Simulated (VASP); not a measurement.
Crystal: S.

```
CELL_PARAMETERS angstrom
4.12279 0.00000 0.00000
-2.06140 3.57044 0.00000
0.00000 0.00000 13.46492
ATOMIC_POSITIONS crystal
S 0.00000 0.00000 0.09375
S 0.00000 0.00000 0.59375
S 0.00000 0.00000 0.40625
S 0.00000 0.00000 0.90625
S 0.33333 0.66667 0.15625
S 0.66667 0.33333 0.65625
S 0.33333 0.66667 0.34375
S 0.66667 0.33333 0.84375
```

This isn't the form of S at room conditions, which is orthorhombic, of S8 rings.

- Program: VASP 6.6.1
- Task: relaxation of cell and atoms
- Functional: PBE
- Potentials or basis: VASP PAW PBE potentials, release 64 (S)
- Cutoff: 600 eV
- k mesh: 6 × 6 × 2
- Occupations: gaussian, width 0.1 eV
- Spin: no spin polarisation

At the start: pressure -0.8 GPa; volume 24.78 Å³/atom.

How do energy, volume and symmetry change on relaxing?

Over 29 steps the energy falls by 410.0 meV/atom and the volume is 30.10 Å³/atom (+21.5 %); space group P6_3/mmc (No. 194, to 0.1 Å) before and after.

Step by step:
```csv
step,energy change (eV),largest force (eV/Å),pressure (GPa),volume (Å³)
1,0.0000,0.6921,-0.79,198.21
2,-0.1947,1.3613,-0.22,194.73
3,-0.6466,1.5181,0.86,188.66
4,-1.3529,1.7327,5.43,176.76
5,0.7005,1.3859,22.68,154.00
6,-1.4065,1.6358,7.07,173.70
7,-1.4234,1.6101,7.23,173.50
8,-1.4653,1.5224,7.72,172.89
9,-1.5058,1.3091,8.76,171.67
10,-1.5530,1.2773,8.54,172.29
11,-1.6885,1.1811,7.88,174.17
12,-1.9312,0.9896,6.60,177.96
13,-2.3095,0.6288,4.34,185.69
14,-2.6975,0.4478,0.85,201.74
15,-2.7430,0.5145,-0.24,209.26
16,-2.7446,0.5280,-0.58,212.18
17,-2.8337,0.5345,-0.34,212.76
18,-3.0360,0.4821,0.69,214.29
19,-3.0983,0.2982,3.26,216.41
20,-3.1293,0.3558,2.40,215.86
21,-3.2151,0.0915,1.32,223.08
22,-3.2403,0.2591,0.34,230.17
23,-3.2404,0.2455,0.39,229.79
24,-3.2517,0.1900,0.19,231.59
25,-3.2614,0.0742,-0.23,235.45
26,-3.2672,0.0560,0.08,235.48
27,-3.2679,0.0904,0.23,235.49
28,-3.2721,0.0700,0.22,236.83
29,-3.2799,0.0220,0.19,240.83
```

Final structure:
```yaml
crystal:
  lattice:
    - [3.89392, 0.00000, 0.00000]
    - [-1.94696, 3.37224, 0.00000]
    - [0.00000, 0.00000, 18.34011]
  atoms:
    - { symbol: S, position: [0.00000, 0.00000, 0.10367] }
    - { symbol: S, position: [0.00000, 0.00000, 0.60367] }
    - { symbol: S, position: [0.00000, 0.00000, 0.39633] }
    - { symbol: S, position: [0.00000, 0.00000, 0.89633] }
    - { symbol: S, position: [0.33333, 0.66667, 0.13517] }
    - { symbol: S, position: [0.66667, 0.33333, 0.63517] }
    - { symbol: S, position: [0.33333, 0.66667, 0.36483] }
    - { symbol: S, position: [0.66667, 0.33333, 0.86483] }
```

Caveat: the volume moved by over 15 % at a fixed basis, so the end points are rough; the highest band isn't always empty, so the run may have too few bands; this functional lacks dispersion, which binds layers or chains, so the pressure and a relaxed spacing across them are unreliable.

Time and hardware: the PBE cell relaxation behind this (8 atoms in its input) needed 35 min (wall time) on one MPI rank of AMD EPYC 9R14 (Zen 4). Launch command: `mpirun -np 1 vasp_std > vasp.out`. The host was shared with other jobs.

Refining the calculation:

The output of the VASP run above holds a warning:

```
Your highest band is occupied at some k-points! Unless you are
performing a calculation for an insulator or semiconductor, without
unoccupied bands, you have included TOO FEW BANDS!! Please increase
the parameter NBANDS in file INCAR to ensure that the highest band
is unoccupied at all k-points. It is always recommended to include
a few unoccupied bands to accelerate the convergence of
molecular-dynamics runs (even for insulators or semiconductors),
since the presence of unoccupied bands improves wavefunction
prediction and helps to suppress 'band-crossings'.
```

With 29 bands the highest one wasn't always empty. A run without an empty band can't tell whether further states should be occupied, and if they should, its results are off.

So the calculation was run again with this line in the INCAR, and nothing else changed:

```
NBANDS = 41
```

The warning no longer appears.

|  | first run | second run |
| --- | --- | --- |
| energy per atom, σ → 0 (eV) | -3.4892 | -3.4930 |
| relaxed volume per atom (Å³) | 30.10 | 31.33 |
| relaxed length of the first cell vector (Å) | 3.894 | 3.900 |
| relaxed length of the third cell vector (Å) | 18.340 | 19.029 |

With the change the relaxed volume per atom grows by 1.23 Å³ (4.1 %) and the energy per atom falls by 0.0038 eV. A relaxation stops anywhere within its force threshold, so in a soft cell part of that change may come from there. As far as this setting goes, the second run's values are the better ones. But the second run ends far from its input cell, whose plane waves it kept, so it should be relaxed again from there. The other settings and the input cell are as before, and weren't tested.

Both runs used VASP 6.6.1, the later one in a build with local bug fixes that don't change this comparison. The second took 50 min on one core of an Intel Xeon Platinum 8259CL, on a shared host.
